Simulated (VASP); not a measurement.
MgO: single point with LDA

MgO:

```
Mg O
1.0
     0.00000    2.07955    2.07955
     2.07955    0.00000    2.07955
     2.07955    2.07955    0.00000
Mg O
1 1
Direct
  0.00000 0.00000 0.00000
  0.50000 0.50000 0.50000
```

```
Program                : VASP 6.6.1
Task                   : single point
Functional             : LDA
Potentials or basis    : VASP PAW LDA potentials, release 64 (Mg_sv, O)
Cutoff                 : 600 eV
k mesh                 : 10 × 10 × 10
Occupations            : gaussian, width 0.01 eV
Spin                   : no spin polarisation
Dipole correction      : no
Further INCAR settings : ALGO = Normal; EDIFF = 1e-06; NBANDS = 15
```

```json
{
  "Pressure": "0.4 GPa",
  "Band gap on the k mesh": "5.06 eV, direct"
}
```

Levels at points of the mesh, in eV from the valence-band top:
```
           k point  band 6  band 7  band 8  band 9  band 10  band 11
(0.00, 0.00, 0.00)    0.00    0.00    0.00    5.06    15.73    15.73
(0.50, 0.00, 0.00)   -4.86   -0.71   -0.71    7.98    12.85    16.39
(0.50, 0.50, 0.00)   -4.28   -1.42   -1.42    8.92    10.17    13.29
```

Run time: 8.9 s on 1 thread of Intel(R) Xeon(R) 6975P-C (Granite Rapids) (shared host), peak memory 0.13 GiB.

Caveat: the cutoff is under 1.25 times the usual one of these potentials, so pressure, stress and relaxed cells hold a basis-set (Pulay) error. A hybrid or GW would open this gap; LDA tends to underestimate it.

A second look at the settings:

A setting needs another look in the VASP run above. ENCUT = 600 eV leaves little margin over the default cutoff (ENMAX) of the Mg_sv potential. An incomplete basis shows most in the stress, where it acts as a false pressure (Pulay stress), and so also in a relaxed cell. The usual choice for stresses is about 1.3 times the largest ENMAX.

The run was repeated with this line in the INCAR, all else as before:

```
ENCUT = 650
```

|  | first run | second run |
| --- | --- | --- |
| pressure (GPa) | 0.39 | 0.01 |
| gap on the k mesh (eV) | 5.06 | 5.06 |

With the change the pressure falls by 0.38 GPa. As far as this setting goes, the second run's values are the better ones. The other settings and the input cell are as before, and weren't tested.

Both runs used VASP 6.6.1, the later one in a build with local bug fixes that don't change this comparison. The second took 6 s on one core of an Intel Xeon 6975P-C, on a shared host.

The calculation was launched with:

```sh
cat potpaw_LDA.64/Mg_sv/POTCAR potpaw_LDA.64/O/POTCAR > POTCAR
mpirun -np 1 vasp_std > vasp.out
```
